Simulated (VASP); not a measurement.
Here is a VASP 6.6.1 calculation.

The input INCAR:

```
PREC = Accurate ; ENCUT = 600
EDIFF = 1E-7 ; ISMEAR = 0
SIGMA = 0.05 ; LREAL = False
LASPH = True ; NELM = 100
ALGO = Normal ; ISIF = 3
LWAVE = False ; LCHARG = False
ISPIN = 2 ; MAGMOM = 4 0 0 0 0
LORBIT = 11 ; LMAXMIX = 4
GGA = PS ; IBRION = 2
NSW = 40 ; EDIFFG = -0.01
```

The input KPOINTS:

```
regular mesh
0
Gamma
  6 6 6
```

The input POSCAR:

```
MnPtS3
1.0
    4.5906928300      0.0000000000      0.0000000000
    0.0000000000      4.5906928300      0.0000000000
    0.0000000000      0.0000000000      4.5906928300
Mn Pt S
1 1 3
Direct
    0.0000000000      0.0000000000      0.0000000000
    0.5000000000      0.5000000000      0.5000000000
    0.0000000000      0.5000000000      0.5000000000
    0.5000000000      0.0000000000      0.5000000000
    0.5000000000      0.5000000000      0.0000000000
```

Potentials or basis: VASP PAW PBE potentials, recommended.

Run with:

```bash
$ cat potpaw_PBE.64/Mn_pv/POTCAR potpaw_PBE.64/Pt/POTCAR potpaw_PBE.64/S/POTCAR > POTCAR
$ mpirun -np 1 vasp_std > vasp.out
```

Predict the net moment.

4.34 μB per cell.

Estimate the site moments.

Mn +4.46; Pt -0.09; S -0.08 μB.

What does it give for the band gap on the k mesh?

none (a metal, or a gap under the smearing width).

Final structure:
```cif
data_structure
_symmetry_space_group_name_H-M 'P 1'
_symmetry_Int_Tables_number 1
_cell_length_a 4.6494
_cell_length_b 4.6494
_cell_length_c 4.6494
_cell_angle_alpha 90.000
_cell_angle_beta 90.000
_cell_angle_gamma 90.000
_cell_volume 100.51
loop_
_atom_site_label
_atom_site_type_symbol
_atom_site_fract_x
_atom_site_fract_y
_atom_site_fract_z
_atom_site_occupancy
Mn1 Mn 0.00000 0.00000 0.00000 1
Pt1 Pt 0.50000 0.50000 0.50000 1
S1 S 0.00000 0.50000 0.50000 1
S2 S 0.50000 0.00000 0.50000 1
S3 S 0.50000 0.50000 0.00000 1
```

Caveat: the potentials were made for another functional, which shifts forces and pressure. With open d or f shells a metallic result of PBEsol can be an artefact of self-interaction; +U or a hybrid may open a gap.

Timing: the PBEsol cell relaxation behind this (5 atoms in its input) took 3.3 min of wall time on one MPI rank of Intel Xeon 6975P-C (Granite Rapids). The host was shared with other jobs.

A closer look at the VASP input:

The output of the VASP run above holds a warning:

```
Your highest band is occupied at some k-points! Unless you are
performing a calculation for an insulator or semiconductor, without
unoccupied bands, you have included TOO FEW BANDS!! Please increase
the parameter NBANDS in file INCAR to ensure that the highest band
is unoccupied at all k-points. It is always recommended to include
a few unoccupied bands to accelerate the convergence of
molecular-dynamics runs (even for insulators or semiconductors),
since the presence of unoccupied bands improves wavefunction
prediction and helps to suppress 'band-crossings'.
```

With 26 bands the highest one wasn't always empty. A run without an empty band can't tell whether further states should be occupied, and if they should, its results are off.

The run was repeated with this line in the INCAR, all else as before:

```
NBANDS = 37
```

The warning no longer appears.

|  | first run | second run |
| --- | --- | --- |
| relaxed volume per atom (Å³) | 20.10 | 20.10 |
| relaxed length of the first cell vector (Å) | 4.649 | 4.650 |
| size of the cell's net moment (μB) | 4.34 | 4.34 |

Here the values hardly move, which could only be known by checking.

Both runs used VASP 6.6.1, the later one in a build with local bug fixes. The second took 8.3 min on one core of an Intel Xeon Platinum 8375C, on a shared host.
